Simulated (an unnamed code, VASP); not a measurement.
# TeWSe: VASP beside the unnamed code, part 3 of 3

One calculation is typed for both programs; each brings its own data sets. How far apart do they land? The cell is taken from a series of runs on this material, whose earlier steps may have relaxed, scaled, displaced or heated it; both programs get it as it stands.

VASP 6.6.1 and the unnamed code.

So far: Set-up; the unnamed code: zone-centre phonons, PBEsol, pair 1; VASP: zone-centre phonons, PBEsol, pair 1; Side by side.

## (5) VASP: zone-centre phonons, PBEsol, pair 2

Level of this step: PBEsol, no spin polarisation; plane waves and PAW (W, Se, Te) (VASP).

Second derivatives magnify differences that forces hide, and they need a tight electronic threshold.

The input, INCAR:

```
SYSTEM = TeWSe
PREC = Accurate
ENCUT = 600
EDIFF = 1E-08
NELM = 120
ISMEAR = 0
SIGMA = 0.01
LREAL = .FALSE.
ALGO = Normal
GGA = PS
NBANDS = 15
LASPH = .TRUE.
LORBIT = 11
LWAVE = .FALSE.
LCHARG = .FALSE.
ISIF = 2
LDIPOL = .TRUE.
IDIPOL = 3
DIPOL = 0.5 0.5 0.328
LVHAR = .TRUE.
IBRION = 8
GGA_COMPAT = .FALSE.
EFERMI = MIDGAP
NELMDL = -8
KPAR = 2
```

The input, POSCAR:

```
TeWSe
1.0
    3.3813300381      0.0000000000      0.0000000000
   -1.6906650190      2.8404681803      0.0000000000
    0.0000000000      0.0000000000     30.4000000000
W Se Te
1 1 1
Direct
    0.3316816520      0.6633633040      0.3306205809
    0.6675793209      0.3351586418      0.3844955779
    0.6674056938      0.3348113877      0.2684364727
```

The input, KPOINTS:

```
Automatic mesh
0
Gamma
9 9 1
0 0 0
```

The projector-augmented-wave data sets are W, Se and Te (PBE family, release 64).

The run is started by

```sh
> mpirun -np 2 vasp_std
```

Numbers of over 12 decimals in the logs are rounded to 6 here.

Log:

```text
[banner, memory and clock lines left out]
running    2 mpi-ranks, on    1 nodes
[...]
[... a notice as in an earlier step ...]

 LDA part: xc-table for (Slater+PW92), standard interpolation
 POSCAR, INCAR and KPOINTS ok, starting setup
[...]
entering main loop
       N       E                     dE             d eps       ncg     rms          rms(c)
DAV:   1     0.132791212682E+03    0.13279E+03   -0.58747E+03   750   0.931E+02
DAV:   2    -0.678016952596E+01   -0.13957E+03   -0.12937E+03  1236   0.155E+02
DAV:   3    -0.225816884413E+02   -0.15802E+02   -0.15646E+02  1044   0.647E+01
DAV:   4    -0.229763389082E+02   -0.39465E+00   -0.39240E+00  1021   0.129E+01
[...]
DAV:  30    -0.220786293197E+02   -0.39996E-07    0.61411E-11   823   0.133E-04    0.582E-05
DAV:  31    -0.220786293577E+02   -0.38002E-07    0.34560E-10   683   0.821E-05    0.610E-05
DAV:  32    -0.220786293627E+02   -0.49984E-08    0.66596E-10   767   0.283E-05
   1 F= -.22078629E+02 E0= -.22078629E+02  d E =0.000000E+00
[...]
RMM:  11    -0.341937136267E-01    0.26911E-07    0.30902E-09  1373   0.119E-05    0.738E-06
RMM:  12    -0.341936997672E-01    0.13859E-07   -0.79791E-09  1310   0.942E-06    0.155E-06
RMM:  13    -0.341937010629E-01   -0.12956E-08   -0.74113E-09  1164   0.757E-06    0.529E-07
 first order change of Fermi-energy  -0.20151E+00
 force on displaced ion       3 direction 2 :  -0.000  -7.411   0.307
 Linear response progress:
  Degree of freedom:   9/  9
       N       E                     dE             d eps       ncg     rms          rms(c)
RMM:   1    -0.108704149295E+00   -0.10870E+00    0.35910E-02  2100   0.157E+00
RMM:   2    -0.904216567609E-01    0.18282E-01   -0.96037E-03  1298   0.568E-01    0.306E-01
RMM:   3    -0.855131601127E-01    0.49085E-02   -0.18163E-02  1405   0.446E-01    0.227E-01
RMM:   4    -0.839716820282E-01    0.15415E-02   -0.12482E-03  1221   0.156E-01    0.150E-01
[...]
RMM:  24    -0.844256885588E-01   -0.39641E-07    0.41460E-09  1090   0.757E-06    0.454E-07
RMM:  25    -0.844257077104E-01   -0.19152E-07    0.40979E-09  1153   0.751E-06    0.265E-07
RMM:  26    -0.844257171049E-01   -0.93945E-08    0.21937E-10  1070   0.725E-06    0.149E-07
 first order change of Fermi-energy  -0.66187E-01
 force on displaced ion       3 direction 3 :   0.000   0.302 -15.764
 Linear response finished
```

Parts of OUTCAR (step 5):

```text
  Total        0.2502879      2.1688973     -0.1116854      0.0000000      0.0014413      0.0000000
  in kB        1.3734073     11.9014121     -0.6128525      0.0000000      0.0079087      0.0000000
  external PRESSURE =       4.2206556 kB  Pullay stress =       0.0000000 kB

 POSITION                                       TOTAL-FORCE (eV/Angst)
 -----------------------------------------------------------------------------------
      0.00000      1.88426     10.05087         0.000000      0.000696     -0.016313
      1.69067      0.95201     11.68867         0.000000      0.000065     -0.021614
      1.69067      0.95102      8.16047        -0.000000     -0.000761      0.037927
 -----------------------------------------------------------------------------------
    total drift:                                0.000000      0.000131     -0.000249

[... 1 part as in an earlier step ...]

[... 1 further part left out ...]
```

## (6) the unnamed code: zone-centre phonons, PBEsol, pair 2

The same cell, functional and mesh now go to the unnamed code, which takes its cutoff from its data sets.

The cell is taken from a series of runs on this material, whose earlier steps may have relaxed, scaled, displaced or heated it; both programs get it as it stands.

The input, input.yaml:

```yaml
crystal:
  lattice:
    - [3.3813300381, 0.0, 0.0]
    - [-1.690665019, 2.8404681803, 0.0]
    - [0.0, 0.0, 30.4]
  atoms:
    - { symbol: W, position: [0.331681652, 0.663363304, 0.3306205809] }
    - { symbol: Se, position: [0.6675793209, 0.3351586418, 0.3844955779] }
    - { symbol: Te, position: [0.6674056938, 0.3348113877, 0.2684364727] }
  periodic: [true, true, false]
kpoints:
  mp_grid: { grid: [9, 9, 1] }
hamiltonian:
  xc: pbesol
  pseudopotentials: { kind: paw, paw: { folder: soft_1 }, xc_functional: pbe }
scf:
  occupations: { method: fixed }
output:
  eigenvalues: true
phonons:
  method: dfpt
```

The run is started by

```sh
> dft run input.yaml --threads 4 --pin off --max-ram 16384MiB --backend cpu --events-out ev --progress --plain --runs-dir out
```

Log:

```text
[...]
Crystal: 3 atoms, lattice volume = 291.979 Å³
Basis set: ecut = 420 eV, 5797 PW (Γ), exchange–correlation on 48×48×432 points (8 copies of the dense FFT grid, shifted against one another)
Bands: 28, of which v1, the nominal top of the filled ones, is band 23 counted from 1 (22 counted from 0)
Symmetry: 2 space group operations
k-points: 25 of 81 (time reversal used)
[...]
k-point 24: bands = [... 19 lower, -8.2507, -7.6686, -6.5852, -5.2850, -3.3381, -2.4751, -2.1023, -0.6957, ... 1 higher]
  ° read free of the cell's end (the report's vacuum.weakly_bound_levels)
[...]
ASR residual: 2.229e-4 → 0.000e0 eV/Å²; symmetrization residual: 6.517e-5 eV/Å²
  ASR residual per site (eV/Å²): 2.23e-4 7.70e-5 8.23e-5
  Γ frequencies (cm⁻¹): 0.00 0.00 0.00 139.44 140.62 202.62 226.29 230.22 286.87
[...]
[key lines of the parts left out:]
SCF converged after 13 iterations
Free energy (F): -22584.242713 eV
Fermi energy:    -4.947894 eV
```

Wall time 68 s (4 threads of Arm Neoverse V1, shared host); peak memory 1.2 GiB.

## (7) Differences

What differs besides the data sets and the points named for the pairs above, as far as they apply: the data sets hold 46 valence electrons in the unnamed code (on its PAW soft_1 files) and 18 in VASP. Total energies have different zeros and are not compared.

Both answers:

```tsv
quantity	unnamed code	VASP	difference
frequency 1 of the sorted lists (cm⁻¹)	0.0	-24.0	+24.0
```

That frequency is where the two lists differ most. Here are all the zone-centre modes by rising frequency (cm⁻¹; imaginary ones negative). Three are rigid translations and should lie at zero:

```tsv
program	modes
unnamed code	0.0, 0.0, 0.0, 139.4, 140.6, 202.6, 226.3, 230.2, 286.9
VASP	-24.0, 0.0, 0.0, 139.4, 140.6, 203.2, 226.6, 230.5, 296.0
```

Not compared: the zone-centre modes one by one (VASP has an acoustic mode far from zero). Where the cell holds vacuum, a pressure given here is an average over it and none of the material.

## (8) VASP: zone-centre phonons, PBEsol, pair 3

Second derivatives magnify differences that forces hide, and they need a tight electronic threshold.

INCAR is that of step 5.

The input, POSCAR:

```
TeWSe
1.0
    3.3475167377      0.0000000000      0.0000000000
   -1.6737583688      2.8990345345      0.0000000000
    0.0000000000      0.0000000000     30.4000000000
W Se Te
1 1 1
Direct
    0.3333333333      0.6666666667      0.3306085823
    0.6666666667      0.3333333333      0.3842792373
    0.6666666667      0.3333333333      0.2686648119
```

KPOINTS is that of step 5.

The run is started by

```sh
> mpirun -np 2 vasp_std
```

Log:

```text
[... set-up lines as in an earlier step ...]
 entering main loop
       N       E                     dE             d eps       ncg     rms          rms(c)
DAV:   1     0.130673716067E+03    0.13067E+03   -0.58290E+03   360   0.928E+02
DAV:   2    -0.736582403338E+01   -0.13804E+03   -0.12883E+03   607   0.152E+02
DAV:   3    -0.226471914802E+02   -0.15281E+02   -0.15127E+02   514   0.636E+01
DAV:   4    -0.230080779193E+02   -0.36089E+00   -0.35881E+00   466   0.124E+01
[...]
DAV:  30    -0.221036174693E+02   -0.36118E-07    0.80280E-11   397   0.133E-04    0.264E-05
DAV:  31    -0.221036175084E+02   -0.39145E-07    0.40993E-10   320   0.722E-05    0.435E-05
DAV:  32    -0.221036175172E+02   -0.87736E-08    0.66855E-10   369   0.291E-05
   1 F= -.22103618E+02 E0= -.22103618E+02  d E =0.000000E+00
 Linear response reoptimize wavefunctions to high precision
DAV:   1    -0.221036175226E+02   -0.53680E-08    0.70068E-10   341   0.209E-05
DAV:   2    -0.221036175226E+02   -0.81855E-11    0.71808E-10   355   0.880E-06
 Linear response DOF=           6
 Linear response progress:
[...]
RMM:  10    -0.349201209240E-01    0.27681E-07   -0.41783E-09  2288   0.166E-05    0.170E-05
RMM:  11    -0.349200975168E-01    0.23407E-07   -0.17686E-08  2217   0.116E-05    0.373E-06
RMM:  12    -0.349200953628E-01    0.21540E-08   -0.10660E-08  2076   0.793E-06    0.181E-06
 first order change of Fermi-energy   0.93998E-05
 force on displaced ion       3 direction 1 :  -7.348   0.001  -0.001
 Linear response progress:
  Degree of freedom:   6/  6
       N       E                     dE             d eps       ncg     rms          rms(c)
RMM:   1    -0.107197858835E+00   -0.10720E+00    0.38418E-02   991   0.156E+00
RMM:   2    -0.896878120514E-01    0.17510E-01   -0.93978E-03   622   0.562E-01    0.302E-01
RMM:   3    -0.848316652864E-01    0.48561E-02   -0.17908E-02   669   0.438E-01    0.223E-01
RMM:   4    -0.833995606150E-01    0.14321E-02   -0.11648E-03   587   0.151E-01    0.148E-01
[...]
RMM:  24    -0.838477134545E-01   -0.44066E-07   -0.36463E-09   509   0.837E-06    0.483E-07
RMM:  25    -0.838477284768E-01   -0.15022E-07   -0.14168E-09   489   0.803E-06    0.231E-07
RMM:  26    -0.838477364844E-01   -0.80076E-08   -0.37776E-09   482   0.792E-06    0.162E-07
 first order change of Fermi-energy  -0.63154E-01
 force on displaced ion       3 direction 3 :   0.000   0.000 -15.737
 Linear response finished
```

Parts of OUTCAR (step 8):

```text
  Total        0.7160543      0.7160543     -0.1160148      0.0000000      0.0000000      0.0000000
  in kB        3.8887213      3.8887213     -0.6300488      0.0000000      0.0000000      0.0000000
  external PRESSURE =       2.3824646 kB  Pullay stress =       0.0000000 kB

 POSITION                                       TOTAL-FORCE (eV/Angst)
 -----------------------------------------------------------------------------------
     -0.00000      1.93269     10.05050         0.000000     -0.000000     -0.016037
      1.67376      0.96634     11.68209        -0.000000      0.000000     -0.023187
      1.67376      0.96634      8.16741         0.000000     -0.000000      0.039224
 -----------------------------------------------------------------------------------
    total drift:                                0.000000     -0.000000     -0.000299

[... 2 further parts left out ...]
```

## (9) the unnamed code: zone-centre phonons, PBEsol, pair 3

The same cell, functional and mesh now go to the unnamed code, which takes its cutoff from its data sets.

The cell is taken from a series of runs on this material, whose earlier steps may have relaxed, scaled, displaced or heated it; both programs get it as it stands.

input.yaml, the sections that differ from step 6:

```yaml
crystal:
  lattice:
    - [3.3475167377, 0.0, 0.0]
    - [-1.6737583688, 2.8990345345, 0.0]
    - [0.0, 0.0, 30.4]
  atoms:
    - { symbol: W, position: [0.3333333333, 0.6666666667, 0.3306085823] }
    - { symbol: Se, position: [0.6666666667, 0.3333333333, 0.3842792373] }
    - { symbol: Te, position: [0.6666666667, 0.3333333333, 0.2686648119] }
  periodic: [true, true, false]
# kpoints, hamiltonian, scf, output, phonons: as in step 6
```

The run is started by

```sh
> dft run input.yaml --threads 4 --pin off --max-ram 16384MiB --backend cpu --events-out ev --progress --plain --runs-dir out
```

Log:

```text
[...]
Crystal: 3 atoms, lattice volume = 295.019 Å³
Basis set: ecut = 420 eV, 5825 PW (Γ), exchange–correlation on 48×48×432 points (8 copies of the dense FFT grid, shifted against one another)
Bands: 28, of which v1, the nominal top of the filled ones, is band 23 counted from 1 (22 counted from 0)
Symmetry: 6 space group operations
k-points: 25 of 81 (irreducible under 2 space group operations, time reversal used)
[...]
k-point 24: bands = [... 19 lower, -8.2640, -7.5951, -6.5407, -5.3973, -3.3727, -2.3642, -2.1753, -0.6983, ... 1 higher]
  ° read free of the cell's end (the report's vacuum.weakly_bound_levels)
[...]
ASR residual: 1.328e-4 → 0.000e0 eV/Å²; symmetrization residual: 2.948e-5 eV/Å²
  ASR residual per site (eV/Å²): 1.33e-4 1.30e-5 4.40e-5
  Γ frequencies (cm⁻¹): 0.00 0.00 0.00 140.12 140.12 202.79 227.73 227.73 285.66
[...]
[key lines of the parts left out:]
SCF converged after 13 iterations
Free energy (F): -22584.268455 eV
Fermi energy:    -4.966325 eV
```

It took 44 s on 4 threads of Arm Neoverse V1, shared host; peak memory 1.2 GiB.

## (10) Comparison

What differs besides the data sets and the points named for the pairs above, as far as they apply: the data sets hold 46 valence electrons in the unnamed code (on its PAW soft_1 files) and 18 in VASP. Total energies have different zeros and are not compared.

Compared:

```tsv
quantity	unnamed code	VASP	difference
frequency 1 of the sorted lists (cm⁻¹)	0.0	-23.7	+23.7
```

That frequency is where the two lists differ most. Here are all the zone-centre modes by rising frequency (cm⁻¹; imaginary ones negative). Three are rigid translations and should lie at zero:

```tsv
program	modes
unnamed code	0.0, 0.0, 0.0, 140.1, 140.1, 202.8, 227.7, 227.7, 285.7
VASP	-23.7, 0.0, 0.0, 140.1, 140.1, 203.4, 228.0, 228.0, 294.8
```

Not compared: the zone-centre modes one by one (VASP has an acoustic mode far from zero). Where the cell holds vacuum, a pressure given here is an average over it and none of the material.

## (11) Results

| Quantity | Value |
| --- | --- |
| difference in frequency 1 of the sorted lists (zone-centre phonons, PBEsol, pair 1) | 24 cm⁻¹ |
| difference in frequency 1 of the sorted lists (zone-centre phonons, PBEsol, pair 2) | 24 cm⁻¹ |
| difference in frequency 1 of the sorted lists (zone-centre phonons, PBEsol, pair 3) | 24 cm⁻¹ |

The difference in frequency 1 of the sorted lists is 24 cm⁻¹ (zone-centre phonons, PBEsol, pair 1). The data sets hold unlike numbers of valence electrons (46 in the unnamed code and 18 in VASP), so part of the differences may come from the potentials. What causes the difference of the zone-centre phonons, PBEsol, pair 1 pair stays open here. What causes the difference of the zone-centre phonons, PBEsol, pair 2 pair stays open here. What causes the difference of the zone-centre phonons, PBEsol, pair 3 pair stays open here. Such differences can come from data sets, numerical settings and the points named under the comparisons, not from the functional's error against experiment.

## A fault in the set-up: the dipole correction in a response run

The input of VASP's phonon run in step 5 combines linear response (IBRION = 8) with the dipole correction (LDIPOL). VASP doesn't warn of that, but in this version the combination can spoil the modes that move atoms along the normal. The modes show it: a free slab can be moved in any direction at no cost, so three of them must be zero, yet only two lie within 10 cm⁻¹ of zero.

The rerun leaves the dipole correction out. Changes to INCAR:

```diff
-LDIPOL = .TRUE.
-IDIPOL = 3
-DIPOL = 0.5 0.5 0.328
-LVHAR = .TRUE.
-KPAR = 2
+KPAR = 8
```

KPAR shares the k points among the ranks. The runs of the test:

| run | LDIPOL |
| --- | --- |
| first run | on |
| rerun | off |
| finite displacements | on |

The modes in cm⁻¹, with imaginary ones negative and each column sorted, so that a row need not be the same vibration throughout:

| no. | first run | rerun | finite displacements | unnamed code, unchanged |
| --- | --- | --- | --- | --- |
| 1 | -24.0 | 0.0 | 0.0 | 0.0 |
| 2 | 0.0 | 0.0 | 0.0 | 0.0 |
| 3 | 0.0 | 0.0 | 0.0 | 0.0 |
| 4 | 139.4 | 139.4 | 139.4 | 139.4 |
| 5 | 140.6 | 140.6 | 140.5 | 140.6 |
| 6 | 203.2 | 203.8 | 203.8 | 202.6 |
| 7 | 226.6 | 226.6 | 226.6 | 226.3 |
| 8 | 230.5 | 230.5 | 230.5 | 230.2 |
| 9 | 296.0 | 287.5 | 287.6 | 286.9 |

Finite displacements (IBRION = 6) are an independent check, and do work with the dipole correction. Row by row, the rerun and that check differ by at most 0.1 cm⁻¹. The first run was on 2 MPI ranks of Intel Xeon Platinum 8375C at 2.90GHz (Ice Lake), shared host. The new runs used another build of VASP 6.6.1, on 8 MPI ranks of AMD EPYC (Zen 3) in a virtual machine, shared host.

Other runs of this study shared this setting, and were rerun too (modes are numbered from the lowest):

| run | quantity | first | rerun |
| --- | --- | --- | --- |
| PBEsol phonon run, first cell vector 3.280 Å | mode 1 (cm⁻¹) | -24.0 | 0.0 |
|  | mode 9 (cm⁻¹) | 296.0 | 287.5 |
| PBEsol phonon run, first cell vector 3.348 Å (step 8) | mode 1 (cm⁻¹) | -23.7 | 0.0 |
|  | mode 9 (cm⁻¹) | 294.8 | 286.3 |

Row by row, the first run and the rerun differ most at no. 1 (-24.0 against 0.0 cm⁻¹) and no. 9 (296.0 against 287.5 cm⁻¹). Row by row, the rerun and the unnamed code differ by at most 1.2 cm⁻¹. The new values replace the first ones. The other numbers above are still those of the first settings.

[Lines on the potential files, build, host, timing and source positions are cut from VASP's logs without a mark.]

[Logs are printed without paths, hosts, clocks, repeated set-up lines and the standing remarks that a program may print on its own settings, such as how far it seeks lower states.]

[Hosts, paths, dates, database ids (printed as entryN), source tags and the programs' standing remarks are cut or masked in the printed files.]

[VASP runs that did not converge can be left out without a line of their own.]
